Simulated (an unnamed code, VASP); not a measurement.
# Cross-check of PtSe2 between VASP and the unnamed code, part 2 of 2

One calculation is typed for both programs; each brings its own data sets. How far apart do they land? The cell is taken from a series of runs on this material, whose earlier steps may have relaxed, scaled, displaced or heated it; both programs get it as it stands.

VASP 6.6.1 and the unnamed code.

So far: Starting point; the unnamed code: zone-centre phonons, PBE.

### Step 3. VASP: zone-centre phonons, PBE

Level of this step: PBE; plane waves and PAW (Pt, Se) (VASP).

The same cell, functional, mesh and smearing now go to VASP, with its own data sets.

Lines of VASP's logs that name or quote its potential files are left out.

INCAR reads:

```
SYSTEM = PtSe2
PREC = Accurate
ENCUT = 500
EDIFF = 1E-08
NELM = 120
ISMEAR = 1
SIGMA = 0.2
LREAL = .FALSE.
ALGO = Normal
GGA = PE
NBANDS = 17
LASPH = .TRUE.
LORBIT = 11
LWAVE = .FALSE.
LCHARG = .FALSE.
ISIF = 2
LDIPOL = .TRUE.
IDIPOL = 3
DIPOL = 0.5 0.5 0.328
LVHAR = .TRUE.
IBRION = 8
GGA_COMPAT = .FALSE.
NELMDL = -8
KPAR = 2
```

POSCAR reads:

```
PtSe2
1.0
    3.6356522759      0.0000000000      0.0000000000
   -1.8178261380      3.2745099195      0.0000000000
    0.0000000000      0.0000000000     30.4600000000
Pt Se
1 2
Direct
    0.3411343501      0.6822687003      0.3282994091
    0.6627661582      0.3255323165      0.3751887215
    0.6627661582      0.3255323165      0.2814100966
```

KPOINTS reads:

```
Automatic mesh
0
Gamma
15 15 1
0 0 0
```

PAW data sets: Pt and Se (PBE family, release 64).

Run with:

```console
> mpirun -np 2 vasp_std
```

Numbers of over 12 decimals in the logs are rounded to 6 here.

The program printed:

```text
[banner, memory and clock lines left out]
running    2 mpi-ranks, on    1 nodes
 distrk:  each k-point on    1 cores,    2 groups
 distr:  one band on    1 cores,    1 groups

 POSCAR found type information on POSCAR PtSe
 POSCAR found :  2 types and       3 ions
 LDA part: xc-table for (Slater+PW92), standard interpolation
 POSCAR, INCAR and KPOINTS ok, starting setup
 FFT: planning ... GRIDC
 FFT: planning ... GRID_SOFT
 FFT: planning ... GRID
 WAVECAR not read
 entering main loop
       N       E                     dE             d eps       ncg     rms          rms(c)
DAV:   1     0.169967722418E+03    0.16997E+03   -0.65713E+03  2176   0.871E+02
DAV:   2     0.684735964561E+01   -0.16312E+03   -0.15513E+03  3608   0.155E+02
DAV:   3    -0.130947966025E+02   -0.19942E+02   -0.19695E+02  2707   0.680E+01
DAV:   4    -0.134523603484E+02   -0.35756E+00   -0.35578E+00  2794   0.107E+01
DAV:   5    -0.134581764356E+02   -0.58161E-02   -0.58136E-02  3046   0.133E+00
DAV:   6    -0.134583289846E+02   -0.15255E-03   -0.15255E-03  3025   0.197E-01
DAV:   7    -0.134583345512E+02   -0.55666E-05   -0.55661E-05  3251   0.308E-02
DAV:   8    -0.134583346933E+02   -0.14214E-06   -0.14200E-06  3132   0.381E-03    0.120E+01
DAV:   9    -0.131547615365E+02    0.30357E+00   -0.48086E+00  2945   0.157E+01    0.818E+00
DAV:  10    -0.130300082348E+02    0.12475E+00   -0.19077E+00  2684   0.126E+01    0.350E+00
DAV:  11    -0.129164377396E+02    0.11357E+00   -0.35722E-01  2689   0.485E+00    0.384E-01
DAV:  12    -0.129159625488E+02    0.47519E-03   -0.23745E-02  2873   0.105E+00    0.204E-01
DAV:  13    -0.129158771737E+02    0.85375E-04   -0.98787E-04  2892   0.213E-01    0.998E-02
DAV:  14    -0.129158374619E+02    0.39712E-04   -0.95022E-05  2870   0.605E-02    0.345E-02
[...]
DAV:  23    -0.129159501914E+02   -0.15607E-05   -0.25890E-08  2304   0.504E-04    0.232E-04
DAV:  24    -0.129159507907E+02   -0.59928E-06   -0.13797E-08  2188   0.287E-04    0.174E-04
DAV:  25    -0.129159510890E+02   -0.29832E-06   -0.27729E-09  2289   0.171E-04    0.385E-05
DAV:  26    -0.129159513007E+02   -0.21163E-06   -0.10506E-09  2266   0.115E-04    0.437E-05
DAV:  27    -0.129159514031E+02   -0.10243E-06    0.66451E-11  2249   0.891E-05    0.113E-05
DAV:  28    -0.129159514366E+02   -0.33552E-07    0.74681E-10  2253   0.362E-05    0.152E-05
DAV:  29    -0.129159514510E+02   -0.14326E-07    0.80972E-10  1812   0.216E-05    0.705E-06
DAV:  30    -0.129159514545E+02   -0.35748E-08    0.86355E-10  1989   0.192E-05
   1 F= -.12915951E+02 E0= -.12915341E+02  d E =-.183167E-02
 Linear response reoptimize wavefunctions to high precision
DAV:   1    -0.129159514559E+02   -0.13149E-08    0.88417E-10  2069   0.804E-06
DAV:   2    -0.129159514558E+02    0.40927E-10    0.88918E-10  2163   0.172E-06
 Linear response DOF=           6
 Linear response progress:
  Degree of freedom:   1/  6
       N       E                     dE             d eps       ncg     rms          rms(c)
RMM:   1    -0.257929640296E+00   -0.25793E+00   -0.27845E-01  7013   0.326E+00
RMM:   2    -0.252906687458E+00    0.50230E-02   -0.69784E-03  5958   0.482E-01    0.179E-01
RMM:   3    -0.252907358712E+00   -0.67125E-06   -0.37033E-04  5841   0.113E-01    0.109E-01
[... 5 lines left out ...]
RMM:   9    -0.253417638878E+00    0.43440E-05    0.15648E-07  6546   0.942E-04    0.111E-04
RMM:  10    -0.253416328004E+00    0.13109E-05    0.31589E-07  6830   0.276E-04    0.298E-05
RMM:  11    -0.253416589459E+00   -0.26145E-06   -0.19670E-07  7074   0.100E-04    0.275E-05
RMM:  12    -0.253416975306E+00   -0.38585E-06   -0.14175E-07  6605   0.486E-05    0.472E-06
RMM:  13    -0.253417064138E+00   -0.88831E-07    0.33932E-08  6987   0.227E-05    0.286E-06
RMM:  14    -0.253417026696E+00    0.37442E-07    0.34468E-09  6657   0.111E-05    0.980E-07
RMM:  15    -0.253417023005E+00    0.36913E-08    0.12203E-09  6113   0.916E-06    0.316E-07
 first order change of Fermi-energy  -0.28599E-02
 force on displaced ion       1 direction 1 :  -3.199  -0.059   0.000
 Linear response progress:
  Degree of freedom:   2/  6
       N       E                     dE             d eps       ncg     rms          rms(c)
RMM:   1    -0.258013392923E+00   -0.25801E+00   -0.27540E-01  3991   0.325E+00
RMM:   2    -0.252754877704E+00    0.52585E-02   -0.72419E-03  3390   0.487E-01    0.185E-01
RMM:   3    -0.252845937106E+00   -0.91059E-04   -0.29971E-04  3330   0.104E-01    0.113E-01
RMM:   4    -0.253463104755E+00   -0.61717E-03   -0.42840E-04  3691   0.117E-01    0.237E-02
RMM:   5    -0.253458239184E+00    0.48656E-05   -0.26803E-05  3654   0.304E-02    0.131E-02
RMM:   6    -0.253422732256E+00    0.35507E-04   -0.12661E-05  3728   0.196E-02    0.418E-03
RMM:   7    -0.253419888761E+00    0.28435E-05   -0.58034E-07  3802   0.464E-03    0.994E-04
RMM:   8    -0.253406211320E+00    0.13677E-04   -0.12360E-07  3806   0.180E-03    0.342E-04
[...]
RMM:   6    -0.275149210822E+00   -0.16915E-03   -0.28877E-05  3845   0.279E-02    0.225E-02
RMM:   7    -0.275282524193E+00   -0.13331E-03   -0.12157E-05  3868   0.177E-02    0.512E-03
RMM:   8    -0.275293310701E+00   -0.10787E-04   -0.17475E-06  3842   0.403E-03    0.323E-03
[... 10 lines left out ...]
RMM:  19    -0.275386821401E+00    0.42406E-06   -0.74206E-09  4045   0.541E-05    0.504E-06
RMM:  20    -0.275386766602E+00    0.54798E-07    0.30406E-09  3966   0.244E-05    0.133E-06
RMM:  21    -0.275386772743E+00   -0.61403E-08    0.60100E-09  3569   0.124E-05    0.995E-07
 first order change of Fermi-energy   0.29514E+00
 force on displaced ion       1 direction 3 :  -0.000   0.003  -2.955
 Linear response progress:
  Degree of freedom:   4/  6
       N       E                     dE             d eps       ncg     rms          rms(c)
RMM:   1    -0.747572863119E-01   -0.74757E-01    0.49092E-02  9289   0.148E+00
RMM:   2    -0.737163460890E-01    0.10409E-02   -0.23269E-03  5953   0.242E-01    0.885E-02
RMM:   3    -0.736474421697E-01    0.68904E-04   -0.10004E-04  6278   0.522E-02    0.510E-02
RMM:   4    -0.736307206720E-01    0.16721E-04   -0.28920E-05  6619   0.323E-02    0.712E-03
RMM:   5    -0.736426557456E-01   -0.11935E-04   -0.10203E-06  6858   0.682E-03    0.196E-03
RMM:   6    -0.736442591814E-01   -0.16034E-05   -0.52288E-07  6936   0.235E-03    0.130E-03
RMM:   7    -0.736443943575E-01   -0.13518E-06    0.20818E-07  6829   0.114E-03    0.416E-04
RMM:   8    -0.736439022239E-01    0.49213E-06    0.36871E-07  6904   0.477E-04    0.187E-04
RMM:   9    -0.736437359330E-01    0.16629E-06   -0.26628E-08  6935   0.239E-04    0.566E-05
RMM:  10    -0.736437639023E-01   -0.27969E-07    0.24556E-08  6936   0.802E-05    0.234E-05
RMM:  11    -0.736438303031E-01   -0.66401E-07   -0.86628E-09  6843   0.477E-05    0.519E-06
RMM:  12    -0.736438324737E-01   -0.21706E-08    0.40485E-09  7159   0.167E-05    0.257E-06
 first order change of Fermi-energy   0.11571E-02
 force on displaced ion       2 direction 1 :  -2.229  -0.012  -0.001
 Linear response progress:
  Degree of freedom:   5/  6
       N       E                     dE             d eps       ncg     rms          rms(c)
RMM:   1    -0.757947992438E-01   -0.75795E-01    0.55907E-02  5241   0.149E+00
RMM:   2    -0.747639520303E-01    0.10308E-02   -0.24741E-03  3387   0.250E-01    0.102E-01
RMM:   3    -0.747051698942E-01    0.58782E-04   -0.13293E-04  3811   0.604E-02    0.591E-02
RMM:   4    -0.747661704303E-01   -0.61001E-04   -0.11587E-04  3909   0.467E-02    0.393E-02
RMM:   5    -0.747145665323E-01    0.51604E-04   -0.56959E-05  3887   0.288E-02    0.695E-03
RMM:   6    -0.747228986586E-01   -0.83321E-05   -0.19225E-06  3850   0.781E-03    0.248E-03
RMM:   7    -0.747231665561E-01   -0.26790E-06   -0.28541E-07  3933   0.318E-03    0.877E-04
RMM:   8    -0.747226786224E-01    0.48793E-06   -0.85421E-08  3857   0.959E-04    0.408E-04
RMM:   9    -0.747221147841E-01    0.56384E-06   -0.20818E-08  3895   0.512E-04    0.973E-05
RMM:  10    -0.747221118367E-01    0.29475E-08    0.10073E-08  3963   0.143E-04    0.478E-05
 first order change of Fermi-energy   0.60329E-01
 force on displaced ion       2 direction 2 :   0.000  -2.680  -0.447
 Linear response progress:
  Degree of freedom:   6/  6
       N       E                     dE             d eps       ncg     rms          rms(c)
RMM:   1    -0.115412069682E+00   -0.11541E+00    0.83810E-02  5901   0.157E+00
RMM:   2    -0.111656145801E+00    0.37559E-02   -0.45735E-03  3786   0.413E-01    0.320E-01
RMM:   3    -0.115582430096E+00   -0.39263E-02   -0.23543E-02  4070   0.519E-01    0.446E-01
RMM:   4    -0.106356715196E+00    0.92257E-02   -0.55617E-03  3914   0.282E-01    0.105E-01
RMM:   5    -0.106281160732E+00    0.75554E-04   -0.34615E-04  3838   0.830E-02    0.282E-02
RMM:   6    -0.106369369036E+00   -0.88208E-04   -0.23030E-05  3886   0.247E-02    0.127E-02
RMM:   7    -0.106448947113E+00   -0.79578E-04   -0.62614E-06  3805   0.139E-02    0.684E-03
RMM:   8    -0.106515717978E+00   -0.66771E-04   -0.17871E-06  3921   0.578E-03    0.218E-03
RMM:   9    -0.106551444630E+00   -0.35727E-04   -0.79870E-07  3856   0.295E-03    0.121E-03
RMM:  10    -0.106603049086E+00   -0.51604E-04   -0.19199E-06  3857   0.363E-03    0.585E-04
RMM:  11    -0.106622454212E+00   -0.19405E-04   -0.62148E-07  3845   0.155E-03    0.259E-04
RMM:  12    -0.106630499254E+00   -0.80450E-05    0.41542E-07  3994   0.859E-04    0.180E-04
RMM:  13    -0.106633357846E+00   -0.28586E-05   -0.84286E-08  4102   0.826E-04    0.896E-05
RMM:  14    -0.106633963362E+00   -0.60552E-06   -0.13168E-08  4145   0.381E-04    0.621E-05
[...]
RMM:  18    -0.106630893677E+00    0.54281E-06   -0.88465E-08  4085   0.596E-05    0.435E-06
RMM:  19    -0.106630763957E+00    0.12972E-06    0.24359E-08  4007   0.293E-05    0.308E-06
RMM:  20    -0.106630753714E+00    0.10243E-07    0.13544E-08  3658   0.168E-05    0.108E-06
RMM:  21    -0.106630788390E+00   -0.34676E-07    0.99056E-09  3579   0.135E-05    0.767E-07
RMM:  22    -0.106630823320E+00   -0.34930E-07    0.11105E-09  3498   0.107E-05    0.632E-07
RMM:  23    -0.106630883197E+00   -0.59877E-07   -0.22588E-09  3506   0.103E-05    0.379E-07
RMM:  24    -0.106630916326E+00   -0.33129E-07    0.77880E-10  3428   0.992E-06    0.208E-07
RMM:  25    -0.106630930150E+00   -0.13824E-07   -0.31054E-10  3187   0.961E-06    0.470E-08
 first order change of Fermi-energy  -0.89815E+00
 force on displaced ion       2 direction 3 :   0.000  -0.416  -6.918
 Linear response finished
```

Hardware: 2 MPI ranks of AMD EPYC 7R43 (Zen 3), shared host.

Parts of OUTCAR (step 3):

```text
ion  position               nearest neighbor table
   1  0.341  0.682  0.328-   2 2.54   3 2.54   2 2.59   2 2.59   3 2.59   3 2.59
   2  0.663  0.326  0.375-   1 2.54   1 2.59   1 2.59
   3  0.663  0.326  0.281-   1 2.54   1 2.59   1 2.59

  LATTYP: Found a base centered orthorhombic cell.
 ALAT       =     3.6356522759
 B/A-ratio  =     1.8013328399
 C/A-ratio  =     8.3781389661

 Subroutine GETGRP returns: Found  4 space group operations
 (whereof  2 operations were pure point group operations)

The static configuration has the point symmetry C_1h.
 The point group associated with its full space group is C_2v.

 Found     64 irreducible k-points:

   k-points           NKPTS =     64   k-points in BZ     NKDIM =     64   number of bands    NBANDS=     17

   dimension x,y,z NGX =    28 NGY =   28 NGZ =  224
   dimension x,y,z NGXF=    56 NGYF=   56 NGZF=  448

   ENCUT  =  500.0 eV  36.75 Ry    6.06 a.u.   6.63  6.83 55.54*2*pi/ulx,y,z

   NELECT =      22.0000    total number of electrons

 k-points in reciprocal lattice and weights: Automatic mesh
   0.00000000  0.00000000  0.00000000       0.004
   0.06666667  0.00000000  0.00000000       0.018
   0.13333333  0.00000000  0.00000000       0.018
   0.20000000  0.00000000  0.00000000       0.018
   0.26666667  0.00000000  0.00000000       0.018
   0.33333333  0.00000000  0.00000000       0.018
   0.40000000  0.00000000  0.00000000       0.018
   0.46666667  0.00000000  0.00000000       0.018
   0.00000000  0.06666667  0.00000000       0.009
[...]
0.00000000  0.46666667  0.00000000       0.009
   0.06666667  0.46666667  0.00000000       0.009

 dipolmoment           0.000000      0.000000      0.000000 electrons x Angstroem

 average (electrostatic) potential at core
       1 -77.3066       2 -62.1583       3 -62.1583

  Total       -0.5398555     -0.8696238     -0.0120992      0.0000000      0.0000000      0.0000000
  in kB       -2.3852261     -3.8422309     -0.0534576      0.0000000      0.0000000      0.0000000
  external PRESSURE =      -2.0936382 kB  Pullay stress =       0.0000000 kB

  energy-cutoff  :      500.00
  volume of cell :      362.63
      direct lattice vectors                 reciprocal lattice vectors
     3.635652276  0.000000000  0.000000000     0.275053807  0.152694605  0.000000000
    -1.817826138  3.274509919  0.000000000     0.000000000  0.305389211  0.000000000
     0.000000000  0.000000000 30.460000000     0.000000000  0.000000000  0.032829941

 POSITION                                       TOTAL-FORCE (eV/Angst)
 -----------------------------------------------------------------------------------
     -0.00000      2.23410     10.00000         0.000000     -0.004088      0.000000
      1.81783      1.06596     11.42825        -0.000000      0.002044      0.000273
      1.81783      1.06596      8.57175        -0.000000      0.002044     -0.000273
 -----------------------------------------------------------------------------------
    total drift:                                0.000000      0.000099     -0.000007

 Eigenvectors and eigenvalues of the dynamical matrix
 ----------------------------------------------------

   1 f  =    5.712833 THz    35.894791 2PiTHz  190.559612 cm-1    23.626370 meV
             X         Y         Z           dx          dy          dz
     -0.000000  2.234096 10.000000    -0.000000    0.002567    0.000000
      1.817826  1.065959 11.428248     0.000000   -0.001739   -0.707102
      1.817826  1.065959  8.571752     0.000000   -0.001739    0.707102

   2 f  =    4.049233 THz    25.442081 2PiTHz  135.067872 cm-1    16.746274 meV
             X         Y         Z           dx          dy          dz
     -0.000000  2.234096 10.000000    -0.000000   -0.000000    0.481743
      1.817826  1.065959 11.428248     0.000000   -0.349293   -0.511817
      1.817826  1.065959  8.571752    -0.000000    0.349293   -0.511817

   3 f  =    3.461378 THz    21.748482 2PiTHz  115.459157 cm-1    14.315105 meV
             X         Y         Z           dx          dy          dz
     -0.000000  2.234096 10.000000    -0.000000    0.668760    0.000000
      1.817826  1.065959 11.428248     0.000000   -0.525713    0.002506
      1.817826  1.065959  8.571752     0.000000   -0.525713   -0.002506

   4 f  =    2.990192 THz    18.787931 2PiTHz   99.742071 cm-1    12.366435 meV
             X         Y         Z           dx          dy          dz
     -0.000000  2.234096 10.000000    -0.669510   -0.000000    0.000000
      1.817826  1.065959 11.428248     0.525241    0.000000   -0.000000
      1.817826  1.065959  8.571752     0.525241    0.000000    0.000000

   5 f  =    2.977824 THz    18.710219 2PiTHz   99.329512 cm-1    12.315284 meV
             X         Y         Z           dx          dy          dz
     -0.000000  2.234096 10.000000    -0.000000    0.000000    0.000000
      1.817826  1.065959 11.428248    -0.707107    0.000000   -0.000000
      1.817826  1.065959  8.571752     0.707107   -0.000000   -0.000000

   6 f  =    2.824936 THz    17.749598 2PiTHz   94.229731 cm-1    11.682992 meV
             X         Y         Z           dx          dy          dz
     -0.000000  2.234096 10.000000     0.000000    0.000000   -0.187021
      1.817826  1.065959 11.428248    -0.000000   -0.611581    0.329363
      1.817826  1.065959  8.571752     0.000000    0.611581    0.329363

   7 f/i=    0.001563 THz     0.009819 2PiTHz    0.052128 cm-1     0.006463 meV
             X         Y         Z           dx          dy          dz
     -0.000000  2.234096 10.000000    -0.000000   -0.743474   -0.000000
      1.817826  1.065959 11.428248    -0.000000   -0.472888   -0.000187
      1.817826  1.065959  8.571752    -0.000000   -0.472888    0.000187

   8 f/i=    0.002639 THz     0.016581 2PiTHz    0.088027 cm-1     0.010914 meV
             X         Y         Z           dx          dy          dz
     -0.000000  2.234096 10.000000     0.742803   -0.000000    0.000000
      1.817826  1.065959 11.428248     0.473415   -0.000000   -0.000000
      1.817826  1.065959  8.571752     0.473415   -0.000000    0.000000

   9 f/i=    0.722241 THz     4.537977 2PiTHz   24.091381 cm-1     2.986949 meV
             X         Y         Z           dx          dy          dz
     -0.000000  2.234096 10.000000     0.000000   -0.000000    0.856123
      1.817826  1.065959 11.428248    -0.000000    0.062948    0.359950
      1.817826  1.065959  8.571752     0.000000   -0.062948    0.359950

 ELASTIC MODULI CONTR FROM IONIC RELAXATION (kBar)
 Direction    XX          YY          ZZ          XY          YZ          ZX
 --------------------------------------------------------------------------------
 XX        -153.3434    -72.8323   -148.6328      0.0000     -0.0000     -0.0000
 YY         -72.8323   -215.3173   -174.8968      0.0000     -0.0000     -0.0000
 ZZ        -148.6328   -174.8968   -204.2628      0.0000     -0.0000     -0.0000
 XY           0.0000      0.0000      0.0000    -31.1537     -0.0000     -0.0000
 YZ          -0.0000     -0.0000     -0.0000     -0.0000    -56.8302      0.0000
 ZX          -0.0000     -0.0000     -0.0000     -0.0000      0.0000    -48.9526
 --------------------------------------------------------------------------------

 vacuum level on the upper side and lower side of the slab         1.852         1.852
```

Energies printed during the response cycles are not total energies of the cell.

### Step 4. Side by side

Known differences besides the potentials themselves: the unnamed code cuts the interaction across the vacuum, VASP repeats the sheet with a dipole correction (LDIPOL); the data sets hold 50 valence electrons in the unnamed code (on its PAW soft_1 files) and 22 in VASP; the cutoff is 420 eV in the unnamed code and 500 eV in VASP. Total energies have different zeros and are not compared.

The two programs side by side:

| quantity | unnamed code | VASP | difference |
| --- | --- | --- | --- |
| frequency 1 of the sorted lists (cm⁻¹) | 0.0 | -24.1 | +24.1 |

That frequency is where the two lists differ most. Here are all the zone-centre modes by rising frequency (cm⁻¹; imaginary ones negative). Three are rigid translations and should lie at zero:

| program | modes |
| --- | --- |
| unnamed code | 0.0, 0.0, 0.0, 89.8, 98.5, 98.9, 114.1, 130.6, 189.4 |
| VASP | -24.1, -0.1, -0.1, 94.2, 99.3, 99.7, 115.5, 135.1, 190.6 |

Not compared: the zone-centre modes one by one (VASP has an acoustic mode far from zero). Where the cell holds vacuum, a pressure given here is an average over it and none of the material.

### Step 5. Results

| Quantity | Value |
| --- | --- |
| difference in frequency 1 of the sorted lists (zone-centre phonons, PBE) | 24 cm⁻¹ |

**Reading.** The difference in frequency 1 of the sorted lists is 24 cm⁻¹ (zone-centre phonons, PBE). The data sets hold unlike numbers of valence electrons (50 in the unnamed code and 22 in VASP), so part of the differences may come from the potentials. What causes the difference of the zone-centre phonons, PBE pair stays open here. How closely two codes agree says nothing of how well the functional describes the real material.

### Going back: the dipole correction in a response run

The input of VASP's phonon run in step 3 combines linear response (IBRION = 8) with the dipole correction (LDIPOL). VASP doesn't warn of that, but in this version the combination can spoil the modes that move atoms along the normal. The modes show it: a free slab can be moved in any direction at no cost, so three of them must be zero, yet only two lie within 10 cm⁻¹ of zero.

The rerun leaves the dipole correction out. Changes to INCAR:

```diff
-LDIPOL = .TRUE.
-IDIPOL = 3
-DIPOL = 0.5 0.5 0.328
-LVHAR = .TRUE.
-KPAR = 2
+KPAR = 16
```

KPAR shares the k points among the ranks. The runs side by side:

| run | LDIPOL |
| --- | --- |
| first run | on |
| rerun | off |
| finite displacements | on |

The modes in cm⁻¹, with imaginary ones negative and each column sorted, so that a row need not be the same vibration throughout:

| no. | first run | rerun | finite displacements | unnamed code, unchanged |
| --- | --- | --- | --- | --- |
| 1 | -24.1 | -0.2 | -0.1 | 0.0 |
| 2 | -0.1 | -0.1 | 0.0 | 0.0 |
| 3 | -0.1 | 0.0 | 0.0 | 0.0 |
| 4 | 94.2 | 90.5 | 90.4 | 89.8 |
| 5 | 99.3 | 99.3 | 99.1 | 98.5 |
| 6 | 99.7 | 99.7 | 99.8 | 98.9 |
| 7 | 115.5 | 115.5 | 115.4 | 114.1 |
| 8 | 135.1 | 131.1 | 131.0 | 130.6 |
| 9 | 190.6 | 190.1 | 190.1 | 189.4 |

Finite displacements (IBRION = 6) are an independent check, and do work with the dipole correction. Row by row, the rerun and that check differ by at most 0.3 cm⁻¹. Differences are taken before rounding. The first run was on 2 MPI ranks of AMD EPYC 7R43 (Zen 3), shared host. The new runs used another build of VASP 6.6.1, on 16 MPI ranks of AMD EPYC (Zen 4) in a virtual machine, shared host.

Row by row, the first run and the rerun differ most at no. 1 (-24.1 against -0.2 cm⁻¹). Row by row, the rerun and the unnamed code differ by at most 1.4 cm⁻¹. These values supersede the first ones. Other numbers and conclusions above still rest on the first settings, and may be off too.

[Lines on the potential files, build, host, timing and source positions are cut from VASP's logs without a mark.]

[Logs are printed without paths, hosts, clocks, repeated set-up lines and the standing remarks that a program may print on its own settings, such as how far it seeks lower states.]

[Hosts, paths, dates, database ids (printed as entryN), source tags and the programs' standing remarks are cut or masked in the printed files.]

[VASP runs that did not converge can be left out without a line of their own.]
